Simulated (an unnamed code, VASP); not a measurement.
# AsOF3: VASP beside the unnamed code, part 2 of 2

One calculation is typed for both programs; each brings its own data sets. How far apart do they land? Of the first pair: The structure shown is the start of the unnamed-code relaxation below; VASP solves that cell, so the two are compared at the walk's first step.

VASP 6.6.1 and the unnamed code.

So far: Starting point; the unnamed code: relaxation, PBE; VASP: single point, PBE, start cell, pair 1.

## (3) VASP: single point, PBE, start cell, pair 1 (continued)

Level of this step: PBE; plane waves and PAW (As, F, O) (VASP).

Numbers of over 12 decimals in the logs are rounded to 6 here.

Parts of OUTCAR (step 3):

```text
ion  position               nearest neighbor table
   1  0.000  0.000  0.319-   4 1.80   2 1.80   5 1.81   5 1.81   3 1.97   3 1.97
   2  0.000  0.000  0.377-   1 1.80
   3  0.500  0.000  0.319-   1 1.97   1 1.97
   4  0.000  0.000  0.261-   1 1.80
   5  0.500  0.500  0.319-   1 1.81   1 1.81

  LATTYP: Found a simple orthorhombic cell.
 ALAT       =     3.6242190000
 B/A-ratio  =     1.0870096426
 C/A-ratio  =     8.5534958014

 Subroutine GETGRP returns: Found  8 space group operations
 (whereof  4 operations were pure point group operations)

The static configuration has the point symmetry C_2v.
 The point group associated with its full space group is D_2h.

 Found     36 irreducible k-points:

   k-points           NKPTS =     36   k-points in BZ     NKDIM =     36   number of bands    NBANDS=     22

   dimension x,y,z NGX =    30 NGY =   40 NGZ =  240
   dimension x,y,z NGXF=    60 NGYF=   80 NGZF=  480

   ENCUT  =  520.0 eV  38.22 Ry    6.18 a.u.   7.32  9.95 57.64*2*pi/ulx,y,z

   NELECT =      32.0000    total number of electrons

 k-points in reciprocal lattice and weights: Automatic mesh
   0.00000000  0.00000000  0.00000000       0.010
   0.10000000  0.00000000  0.00000000       0.040
   0.20000000  0.00000000  0.00000000       0.040
   0.30000000  0.00000000  0.00000000       0.040
   0.40000000  0.00000000  0.00000000       0.040
   0.50000000  0.00000000  0.00000000       0.010
   0.00000000  0.10000000  0.00000000       0.020
   0.10000000  0.10000000  0.00000000       0.020
   0.20000000  0.10000000  0.00000000       0.040
[...]
0.00000000  0.50000000  0.00000000       0.010
   0.50000000  0.50000000  0.00000000       0.010

 dipolmoment           0.000000      0.000000      0.000001 electrons x Angstroem

 average (electrostatic) potential at core
       1 -64.2488       2 -85.8781       3 -86.9446       4 -85.8781       5 -81.5589

 E-fermi :  -7.5598

 k-point     1 :       0.0000    0.0000    0.0000
  band No.  band energies     occupation
    ...
     12      -9.9727      2.00000
     13      -9.9274      2.00000
     14      -9.5559      2.00000
     15      -8.4370      2.00000
     16      -8.4361      2.00000
     17      -7.4728      0.29880
     18       0.2826      0.00000
     19       0.4311      0.00000
     20       1.2079      0.00000
     21       1.4629      0.00000
    ...

 k-point     2 :       0.1000    0.0000    0.0000
  band No.  band energies     occupation
    ...
     12     -10.0451      2.00000
     13      -9.9757      2.00000
     14      -9.6098      2.00000
     15      -8.5486      2.00000
     16      -8.3442      2.00000
     17      -7.1354      0.00041
     18       0.5202      0.00000
     19       0.5797      0.00000
     20       1.2521      0.00000
     21       1.4241      0.00000
    ...

 k-point     3 :       0.2000    0.0000    0.0000
  band No.  band energies     occupation
    ...
     12     -10.0941      2.00000
     13      -9.8912      2.00000
     14      -9.7284      2.00000
     15      -8.6420      2.00000
     16      -8.1494      1.99998
     17      -6.2906      0.00000
     18       0.0833      0.00000
     19       0.9037      0.00000
     20       1.2199      0.00000
     21       2.0581      0.00000
    ...

  Total       -1.2274046     -5.5448799     -5.5027682      0.0000000      0.0000000      0.0000000
  in kB       -4.4430170    -20.0716179    -19.9191801      0.0000000      0.0000000      0.0000000
  external PRESSURE =     -14.8112717 kB  Pullay stress =       0.0000000 kB

  energy-cutoff  :      520.00
  volume of cell :      442.61
      direct lattice vectors                 reciprocal lattice vectors
     3.939561000  0.000000000  0.000000000     0.253835389 -0.275921516  0.000000000
     3.939561000  3.624219000  0.000000000     0.000000000  0.275921516  0.000000000
     0.000000000  0.000000000 30.999742000     0.000000000  0.000000000  0.032258333

 POSITION                                       TOTAL-FORCE (eV/Angst)
 -----------------------------------------------------------------------------------
      0.00000      0.00000      9.89043        -0.000000      0.000000      0.000000
      0.00000      0.00000     11.69037        -0.000000      0.000000     -1.483993
      1.96978      0.00000      9.89043         0.000000      0.000000      0.000000
      0.00000      0.00000      8.09050        -0.000000      0.000000      1.483993
      3.93956      1.81211      9.89043        -0.000000      0.000000      0.000000
 -----------------------------------------------------------------------------------
    total drift:                               -0.000836      0.000504      0.000471

  FREE ENERGIE OF THE ION-ELECTRON SYSTEM (eV)
  ---------------------------------------------------
  free  energy   TOTEN  =       -22.7561813511 eV

  energy  without entropy=      -22.7545607675  energy(sigma->0) =      -22.75537106

 vacuum level on the upper side and lower side of the slab         1.220         1.220

 total charge
# of ion       s       p       d       tot
------------------------------------------
    1        1.036   1.104   0.325   2.466
    2        1.755   4.268   0.000   6.023
    3        1.744   4.339   0.000   6.083
    4        1.755   4.268   0.000   6.023
    5        1.546   3.511   0.000   5.056
--------------------------------------------------
tot          7.836  17.489   0.325  25.651

[... 3 further parts left out ...]
```

## (4) Comparison

Known differences besides the potentials themselves: the unnamed code cuts the interaction across the vacuum, VASP repeats the sheet with a dipole correction (LDIPOL); the data sets hold 42 valence electrons in the unnamed code (on its default PAW (the set named soft_2) files) and 32 in VASP; the cutoff is 420 eV in the unnamed code and 520 eV in VASP. Total energies have different zeros and are not compared.

Forces (eV/Å; atoms numbered as in POSCAR):

```csv
atom,"unnamed code x, y, z","VASP x, y, z"
As1,"0.000, 0.000, 0.000","0.000, 0.000, 0.000"
F2,"0.000, 0.000, -1.680","0.000, 0.000, -1.484"
F3,"0.000, 0.000, 0.000","0.000, 0.000, 0.000"
F4,"0.000, 0.000, 1.680","0.000, 0.000, 1.484"
O5,"0.000, 0.000, 0.000","0.000, 0.000, 0.000"
```

The forces differ by 71 meV/Å r.m.s., which is 13.2 % of the r.m.s. force of 0.542 eV/Å (both taken over all components). Where the cell holds vacuum, a pressure given here is an average over it and none of the material.

## (5) the unnamed code: relaxation, PBE

This run makes the geometry at which the two programs are then compared.

The structure compared here is the end of the unnamed-code relaxation.

This is the run of step 2 again, met here at its other cell.

## (6) VASP: single point, PBE, relaxed cell, pair 2

The same cell, functional, mesh and smearing now go to VASP, with its own data sets.

File INCAR:

```
SYSTEM = AsOF3
PREC = Accurate
ENCUT = 520
EDIFF = 1E-06
NELM = 120
ISMEAR = -1
SIGMA = 0.05
LREAL = .FALSE.
ALGO = Normal
GGA = PE
NBANDS = 22
LORBIT = 11
LWAVE = .FALSE.
LCHARG = .FALSE.
ISIF = 2
LDIPOL = .TRUE.
IDIPOL = 3
DIPOL = 0.5 0.5 0.319
LVHAR = .TRUE.
LASPH = .TRUE.
GGA_COMPAT = .FALSE.
EFERMI = MIDGAP
NELMDL = -8
KPAR = 2
```

File POSCAR:

```
AsOF3
1.0
    3.9008276389      0.0000000000      0.0000000000
    3.9008276389      3.4868535161      0.0000000000
    0.0000000000      0.0000000000     30.9997421582
As F O
1 3 1
Direct
    0.0000000000      0.0000000000      0.3190489440
    0.0000000000      0.0000000000      0.3746954927
    0.5000000000      0.0000000000      0.3190489440
    0.0000000000      0.0000000000      0.2634023953
    0.5000000000      0.5000000000      0.3190489440
```

File KPOINTS:

```
Automatic mesh
0
Gamma
10 10 1
0 0 0
```

The projector-augmented-wave data sets are As, F and O (PBE family, release 64).

Command:

```console
> mpirun -np 2 vasp_std
```

Log:

```text
[... set-up lines as in an earlier step ...]
 entering main loop
       N       E                     dE             d eps       ncg     rms          rms(c)
DAV:   1     0.328974933138E+03    0.32897E+03   -0.12131E+04  1936   0.105E+03
DAV:   2     0.275647965832E+02   -0.30141E+03   -0.28728E+03  2542   0.246E+02
DAV:   3    -0.259585336726E+02   -0.53523E+02   -0.53052E+02  1902   0.127E+02
DAV:   4    -0.270457629137E+02   -0.10872E+01   -0.10815E+01  1806   0.206E+01
[...]
DAV:  23    -0.229597073200E+02   -0.17727E-05   -0.53569E-08  1254   0.140E-03    0.151E-04
DAV:  24    -0.229597085581E+02   -0.12381E-05   -0.27370E-08  1098   0.770E-04    0.145E-04
DAV:  25    -0.229597088258E+02   -0.26775E-06   -0.96997E-09  1254   0.525E-04
   1 F= -.22959709E+02 E0= -.22959709E+02  d E =-.230403E-06
```

From OUTCAR (step 6):

```text
  Total       -0.0772353      0.4873430      0.9594044      0.0000000      0.0000000      0.0000000
  in kB       -0.2934795      1.8518116      3.6455559      0.0000000      0.0000000      0.0000000
  external PRESSURE =       1.7346293 kB  Pullay stress =       0.0000000 kB

 POSITION                                       TOTAL-FORCE (eV/Angst)
 -----------------------------------------------------------------------------------
      0.00000      0.00000      9.89043         0.000000      0.000000     -0.000000
      0.00000      0.00000     11.61546         0.000000      0.000000      0.326022
      1.95041      0.00000      9.89043         0.000000      0.000000     -0.000000
      0.00000      0.00000      8.16541         0.000000      0.000000     -0.326022
      3.90083      1.74343      9.89043         0.000000      0.000000     -0.000000
 -----------------------------------------------------------------------------------
    total drift:                               -0.000000      0.000000      0.000292

  FREE ENERGIE OF THE ION-ELECTRON SYSTEM (eV)
  ---------------------------------------------------
  free  energy   TOTEN  =       -22.9597088258 eV

  energy  without entropy=      -22.9597085954  energy(sigma->0) =      -22.95970871

[... 1 part as in an earlier step ...]

[... 2 further parts left out ...]
[key lines of the parts left out:]
E-fermi :  -6.9600
```

## (7) Differences

What differs besides the data sets and the points named for the pairs above, as far as they apply: the data sets hold 42 valence electrons in the unnamed code (on its default PAW (the set named soft_2) files) and 32 in VASP. Total energies have different zeros and are not compared.

The two programs side by side:

```csv
quantity,unnamed code,VASP,difference
gap on the k mesh (eV),1.354,1.316,+0.038
```

Forces (eV/Å; atoms numbered as in POSCAR):

```csv
atom,"unnamed code x, y, z","VASP x, y, z"
As1,"0.000, 0.000, 0.000","0.000, 0.000, 0.000"
F2,"0.000, 0.000, 0.001","0.000, 0.000, 0.326"
F3,"0.000, 0.000, 0.000","0.000, 0.000, 0.000"
F4,"0.000, 0.000, -0.001","0.000, 0.000, -0.326"
O5,"0.000, 0.000, 0.000","0.000, 0.000, 0.000"
```

The forces differ by 119 meV/Å r.m.s., where the r.m.s. force is 0.000 eV/Å in the unnamed code and 0.119 eV/Å in VASP: the atoms lie near their places of rest in the unnamed code, so a percentage would say little (all taken over all components). A gap on the mesh is an upper bound, since the band edges may lie between its points. Where the cell holds vacuum, a pressure given here is an average over it and none of the material.

## (8) Summary of results

| Quantity | Value |
| --- | --- |
| r.m.s. force difference (single point, PBE, start cell, pair 1) | 13 % of the r.m.s. force |
| r.m.s. force difference (single point, PBE, relaxed cell, pair 2) | 119 meV/Å |

**Reading.** The r.m.s. force difference is 119 meV/Å (single point, PBE, relaxed cell, pair 2), beyond the 12 meV/Å picked in this series as the mark of a large difference. The data sets hold unlike numbers of valence electrons (42 in the unnamed code and 32 in VASP), so part of the differences may come from the potentials. What causes the difference of the single point, PBE, start cell, pair 1 pair stays open here. What causes the difference of the single point, PBE, relaxed cell, pair 2 pair stays open here. How closely two codes agree says nothing of how well the functional describes the real material.

[Lines on the potential files, build, host, timing and source positions are cut from VASP's logs without a mark.]

[Logs are printed without paths, hosts, clocks, repeated set-up lines and the standing remarks that a program may print on its own settings, such as how far it seeks lower states.]

[Hosts, paths, dates, database ids (printed as entryN), source tags and the programs' standing remarks are cut or masked in the printed files.]
